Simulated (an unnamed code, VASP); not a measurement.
# W2N in two plane-wave programs, part 2 of 2

One calculation is typed for both programs; each brings its own data sets. How far apart do they land? The cell is taken from a series of runs on this material, whose earlier steps may have relaxed, scaled, displaced or heated it; both programs get it as it stands.

VASP 6.6.1 and the unnamed code.

So far: The starting structure; VASP: zone-centre phonons, PBE.

## 3. The unnamed code: zone-centre phonons, PBE

Level of this step: the unnamed code beside VASP: Kohn-Sham DFT, plane waves, PBE (unnamed code).

The unnamed code runs on its PAW soft_1 files.

The same cell, functional, mesh and smearing now go to the unnamed code, which takes its cutoff from its data sets.

Input file input.yaml:

```yaml
crystal:
  lattice:
    - [2.7240801518, 0.0, 0.0]
    - [-1.3620400759, 2.3591226134, 0.0]
    - [0.0, 0.0, 29.6237063742]
  atoms:
    - { symbol: "N", position: [0.0, 0.0, 0.3375674831] }
    - { symbol: W, position: [0.3333333333, 0.6666666667, 0.3878861411] }
    - { symbol: W, position: [0.6666666667, 0.3333333333, 0.2872488251] }
  periodic: [true, true, false]
kpoints:
  mp_grid: { grid: [18, 18, 1] }
hamiltonian:
  xc: pbe
  pseudopotentials: { kind: paw, paw: { folder: soft_1 } }
scf:
  occupations: { method: methfessel_paxton, width: 0.2 }
output:
  eigenvalues: true
phonons:
  method: dfpt
```

Command:

```
$ dft run input.yaml --threads 4 --pin off --max-ram 16384MiB --backend cpu --events-out ev --progress --plain --runs-dir out
```

Numbers of over 12 decimals in the logs are rounded to 6 here.

The log of the run:

```text
Warning: crystal.symmetry: narrowed to the stabiliser of the run's FFT grids — unitary ops 12 → 6. A phonons.method: dfpt run fills in the rows of the dynamical matrix that it does not solve by its symmetry operations, which is exact only for operations that map its FFT grids onto themselves: filled in by any other, the frequencies could depend on the order in which like atoms are typed, or, by more than the grids' own error, on where the crystal sits among the grids' points. Excluded: 6 operations. The run can therefore solve more perturbations, solve them on more k-points, or both, and cost more. [rest of the remark cut]
Engine: dft, aarch64-unknown-linux-gnu
Pseudopotentials: kind: paw
Pseudopotential: N, paw, valence charge 5, recommended cutoff 420 eV (normal), soft_1/N.paw
Pseudopotential: W, paw, valence charge 14, recommended cutoff 420 eV (normal), soft_1/W.paw
Functional definition: PBE
  parameter kappa = 0.804
  parameter beta = 0.066725
  exchange = pbe_x(kappa = kappa, mu = beta*pi^2/3)
  correlation = pbe_c(beta = beta)
Crystal: 3 atoms, lattice volume = 190.375 Å³
Basis set: ecut = 420 eV, 3753 PW (Γ), exchange–correlation on 40×40×400 points (8 copies of the dense FFT grid, shifted against one another)
Bands: 21, of which v1, the nominal top of the filled ones, is band 17 counted from 1 (16 counted from 0)
Symmetry: 12 space group operations
k-points: 91 of 324 (irreducible under 2 space group operations, time reversal used)
Non-local potential: N, projectors of the file, l = 0: 2, l = 1: 2, l = 2: 1
Non-local potential: W, projectors of the file, l = 0: 3, l = 1: 2, l = 2: 2, l = 3: 1
PAW form: soft (Blöchl's): semilocal exchange-correlation on the pseudo side does not see the compensation charge
PAW one-centre angular grid: N, 110 points (default); XC on 64 Gauss nodes
PAW one-centre angular grid: W, 590 points (default); XC on 64 Gauss nodes
Initial density: superposition of atomic densities (neutral atoms: chi_scale 0, normalization atom)
Initial wavefunctions: pseudopotential atomic-orbital guess
Functional: x = pbe(κ = 0.804, μ = 0.219515), c = pbe(β = 0.066725)
SCF iter   1: F=—  HF=-21154.719598 eV  |F-HF|=—  |Δ(HF+E_count)|=         —  Δρ=5.53e-2  dr2=7.81e0  ethr=3.10e-3  ⟨swp⟩=12.1  Hψ=16208  notcnv=0
preconditioner: auto → LDOS  [metal: Δε(μ)=0.015 eV  Ē_g=8.324 eV  σ=0.200 eV  W_gap=0.06  n_scr=18 (ndim 8)  ℏωp=11.1 eV  f_vac=0.735  D(μ)=2.50/eV (n_scr^D=14)  β→1.0]
SCF iter   2: F=—  HF=-21153.097657 eV  |F-HF|=—  |Δ(HF+E_count)|=    1.62e0  S|Δr|=    0.00e0  Δρ=2.10e-2  dr2=6.86e-1  ethr=3.10e-3  ⟨swp⟩=4.2  Hψ=6460  notcnv=0  defer=23
SCF iter   3: F=—  HF=-21152.907679 eV  |F-HF|=—  |Δ(HF+E_count)|=   1.90e-1  S|Δr|=    0.00e0  Δρ=4.40e-3  dr2=5.82e-2  ethr=2.08e-3  ⟨swp⟩=3.5  Hψ=5243  notcnv=0  defer=2
SCF iter   4: F=—  HF=-21152.901733 eV  |F-HF|=—  |Δ(HF+E_count)|=   5.95e-3  S|Δr|=    0.00e0  Δρ=1.49e-3  dr2=7.97e-3  ethr=1.76e-4  ⟨swp⟩=3.2  Hψ=4049  notcnv=0  defer=2
SCF iter   5: F=—  HF=-21152.900888 eV  |F-HF|=—  |Δ(HF+E_count)|=   8.45e-4  S|Δr|=    0.00e0  Δρ=5.04e-4  dr2=4.65e-4  ethr=2.41e-5  ⟨swp⟩=4.1  Hψ=4583  notcnv=0  defer=2
SCF iter   6: F=—  HF=-21152.901022 eV  |F-HF|=—  |Δ(HF+E_count)|=   1.34e-4  S|Δr|=    0.00e0  Δρ=1.46e-4  dr2=7.29e-5  ethr=1.41e-6  ⟨swp⟩=3.9  Hψ=4593  notcnv=0  defer=2
SCF iter   7: F=—  HF=-21152.901042 eV  |F-HF|=—  |Δ(HF+E_count)|=   2.00e-5  S|Δr|=    0.00e0  Δρ=3.75e-5  dr2=5.27e-6  ethr=2.21e-7  ⟨swp⟩=3.6  Hψ=3926  notcnv=0  defer=2
SCF iter   8: F=—  HF=-21152.901045 eV  |F-HF|=—  |Δ(HF+E_count)|=   3.46e-6  S|Δr|=    0.00e0  Δρ=7.60e-6  dr2=1.75e-7  ethr=1.60e-8  ⟨swp⟩=3.8  Hψ=4529  notcnv=0  defer=2
SCF iter   9: F=—  HF=-21152.901014 eV  |F-HF|=—  |Δ(HF+E_count)|=   3.10e-5  S|Δr|=    0.00e0  Δρ=1.38e-6  dr2=5.69e-9  ethr=5.30e-10  ⟨swp⟩=4.0  Hψ=4305  notcnv=0  defer=2
SCF iter  10: F=—  HF=-21152.901014 eV  |F-HF|=—  |Δ(HF+E_count)|=   2.19e-8  S|Δr|=    0.00e0  Δρ=2.24e-7  dr2=5.82e-11  ethr=1.72e-11  ⟨swp⟩=4.2  Hψ=4639  notcnv=0  defer=2
SCF iter  11: F=-21152.901014 eV  HF=-21152.901014 eV  |F-HF|=7.64e-11  |Δ(HF+E_count)|=  9.86e-10  S|Δr|=    0.00e0  Δρ=5.33e-8  dr2=3.06e-12  ethr=1.00e-12  ⟨swp⟩=17.8  Hψ=18846  notcnv=0
SCF 1 converged in 11 iterations: F = -21152.901014 eV  dr2 = 3.06e-12
  greatest PAW one-centre occupation: 0.999 electrons in one spin orbital (limit 2), on the W atom at site 2 (counted from 0), in its partial waves of l = 0
DFPT response loops at Γ: preconditioner auto → none (partly filled bands, converged f_vac=0.740); β = 0.50; Broyden in place of MSR1
SCF converged after 11 iterations
Stability not checked: this state was not tested for a lower state beside it, because cold or Methfessel-Paxton smearing, or corrected tetrahedra, fill the levels in a way that the test cannot read (fill_not_monotonic; see scf.lower_state_search)
Free energy (F): -21152.901014 eV
Harris-Foulkes:  -21152.901014 eV  (|F-HF|=7.64e-11)
Internal energy: -21152.901705 eV  (E = F + TS)
E sigma→0 (E₀):  -21152.901187 eV
Entropy (-TS):   0.000690 eV (0.230 meV/atom)
Fermi energy:    -5.356822 eV
--- Per-component energies (eV) ---
  E_band       = -1031.875585
  E_kinetic    = 973.467200
  E_local      = -89206.372060  (includes V_loc(G=0)·N_el)
  E_nonlocal   = -14.915417
  E_hartree    = 44048.363121
  E_xc         = -593.117490
  E_vxc        = -535.777993  (∫ρ·V_xc dr)
  E_paw        = -17283.763203  (= ΣΔE_a)
  E_vpaw       = -345.004619  (= ΣTr[D̂ρ^β])
  E_aug_tail   = 0.001156  (compensation charges beyond the density's cutoff)
  E_ewald      = 40923.434989
  E_smearing   = 0.000690  (= −TS)
  E_closure    = -0.000000  (closes the sum)
  Σ components = -21152.901014   (vs F -21152.901014, Δ=0.00e0)
--- Band table (eV; the first three rows and the last of 91) ---
  k-point 0: bands = [... 13 lower, -6.9026, -6.7254, -6.5915, -6.3224, -6.3224, -4.6409, -4.6409, -3.2471]
  k-point 1: bands = [... 13 lower, -7.1967, -6.6421, -6.6241, -6.2162, -6.1926, -4.7807, -4.6510, -3.1963]
  k-point 2: bands = [... 13 lower, -7.7201, -6.7638, -6.5053, -6.1000, -5.8077, -5.0094, -4.6096, -3.1092]
  k-point 90: bands = [... 13 lower, -7.4133, -7.1168, -6.7147, -5.2677, -4.1259, -3.5931, -2.3148, -1.7616]
--- Phonons (Γ-DFPT): 6 representative perturbations + reference, on 91 of 324 k-points (Σ response iterations 33) ---
  ASR residual: 3.556e-5 → 0.000e0 eV/Å²; symmetrization residual: 1.519e-5 eV/Å²
  The last average, over the group as it would stand without the narrowing to the FFT grids, took up to 3.192e-7 eV/Å² of the zone centre's force constants
  ASR residual per site (eV/Å²): 2.67e-5 3.56e-5 3.53e-5
  Γ frequencies (cm⁻¹): 0.00 0.00 0.00 88.80 88.80 161.15 337.36 337.36 552.08
  non-analytic LO–TO correction: not included (Born effective charges unavailable; polar crystals: no LO–TO splitting at Γ)
```

Run time: 82 s. Hardware: 4 threads of Arm Neoverse V1, shared host; peak memory 1.2 GiB.

## 4. Comparison

Known differences besides the potentials themselves: the unnamed code cuts the interaction across the vacuum, VASP repeats the sheet with a dipole correction (LDIPOL); the data sets hold 33 valence electrons in the unnamed code (on its PAW soft_1 files) and 17 in VASP; the cutoff is 420 eV in the unnamed code and 600 eV in VASP. Total energies have different zeros and are not compared.

Both answers:

| quantity | unnamed code | VASP | difference |
| --- | --- | --- | --- |
| frequency 1 of the sorted lists (cm⁻¹) | 0.0 | -44.0 | +44.0 |

That frequency is where the two lists differ most. Here are all the zone-centre modes by rising frequency (cm⁻¹; imaginary ones negative). Three are rigid translations and should lie at zero:

| program | modes |
| --- | --- |
| unnamed code | 0.0, 0.0, 0.0, 88.8, 88.8, 161.2, 337.4, 337.4, 552.1 |
| VASP | -44.0, 0.0, 0.0, 90.8, 90.8, 163.6, 350.4, 350.4, 513.9 |

Not compared: the zone-centre modes one by one (VASP has an acoustic mode far from zero). Where the cell holds vacuum, a pressure given here is an average over it and none of the material.

## 5. Outcome

- difference in frequency 1 of the sorted lists (zone-centre phonons, PBE): 44 cm⁻¹

In words: The difference in frequency 1 of the sorted lists is 44 cm⁻¹ (zone-centre phonons, PBE). The data sets hold unlike numbers of valence electrons (33 in the unnamed code and 17 in VASP), so part of the differences may come from the potentials. What causes the difference of the zone-centre phonons, PBE pair stays open here. Such differences can come from data sets, numerical settings and the points named under the comparisons, not from the functional's error against experiment.

## Correction: the dipole correction in a response run

The run discussed here is from an earlier part, so its input isn't shown above.

The input of VASP's phonon run of W2N at PBE combines linear response (IBRION = 8) with the dipole correction (LDIPOL). VASP doesn't warn of that, but in this version the combination can spoil the modes that move atoms along the normal. The modes show it: a free slab can be moved in any direction at no cost, so three of them must be zero, yet only two lie within 10 cm⁻¹ of zero.

The rerun leaves the dipole correction out. Changes to INCAR:

```diff
-LDIPOL = .TRUE.
-IDIPOL = 3
-DIPOL = 0.5 0.5 0.338
-LVHAR = .TRUE.
-KPAR = 2
+KPAR = 4
```

KPAR shares the k points among the ranks. The runs side by side:

| run | LDIPOL |
| --- | --- |
| first run | on |
| rerun | off |
| finite displacements | on |

The modes in cm⁻¹, with imaginary ones negative and each column sorted, so that a row need not be the same vibration throughout:

| no. | first run | rerun | finite displacements | unnamed code, unchanged |
| --- | --- | --- | --- | --- |
| 1 | -44.0 | -0.1 | -0.1 | 0.0 |
| 2 | 0.0 | 0.0 | -0.1 | 0.0 |
| 3 | 0.0 | 0.0 | 0.0 | 0.0 |
| 4 | 90.8 | 90.8 | 90.7 | 88.8 |
| 5 | 90.8 | 90.8 | 90.7 | 88.8 |
| 6 | 163.6 | 163.6 | 163.6 | 161.2 |
| 7 | 350.4 | 350.4 | 350.4 | 337.4 |
| 8 | 350.4 | 350.4 | 350.4 | 337.4 |
| 9 | 513.9 | 569.0 | 569.6 | 552.1 |

Finite displacements (IBRION = 6) are an independent check, and do work with the dipole correction. Row by row, the rerun and that check differ by at most 0.6 cm⁻¹. The first run was on 2 MPI ranks of AMD EPYC 9R45 (Zen 5), shared host. The new runs used another build of VASP 6.6.1, on 4 MPI ranks of AMD EPYC (Zen 3) in a virtual machine, shared host.

Row by row, the first run and the rerun differ most at no. 1 (-44.0 against -0.1 cm⁻¹) and no. 9 (513.9 against 569.0 cm⁻¹). Row by row, the rerun and the unnamed code differ most at no. 7 (350.4 against 337.4 cm⁻¹), no. 8 (350.4 against 337.4 cm⁻¹) and no. 9 (569.0 against 552.1 cm⁻¹). These values supersede the first ones. Other numbers and conclusions above still rest on the first settings, and may be off too.

[Lines on the potential files, build, host, timing and source positions are cut from VASP's logs without a mark.]

[Logs are printed without paths, hosts, clocks, repeated set-up lines and the standing remarks that a program may print on its own settings, such as how far it seeks lower states.]

[Hosts, paths, dates, database ids (printed as entryN), source tags and the programs' standing remarks are cut or masked in the printed files.]

[VASP runs that did not converge can be left out without a line of their own.]
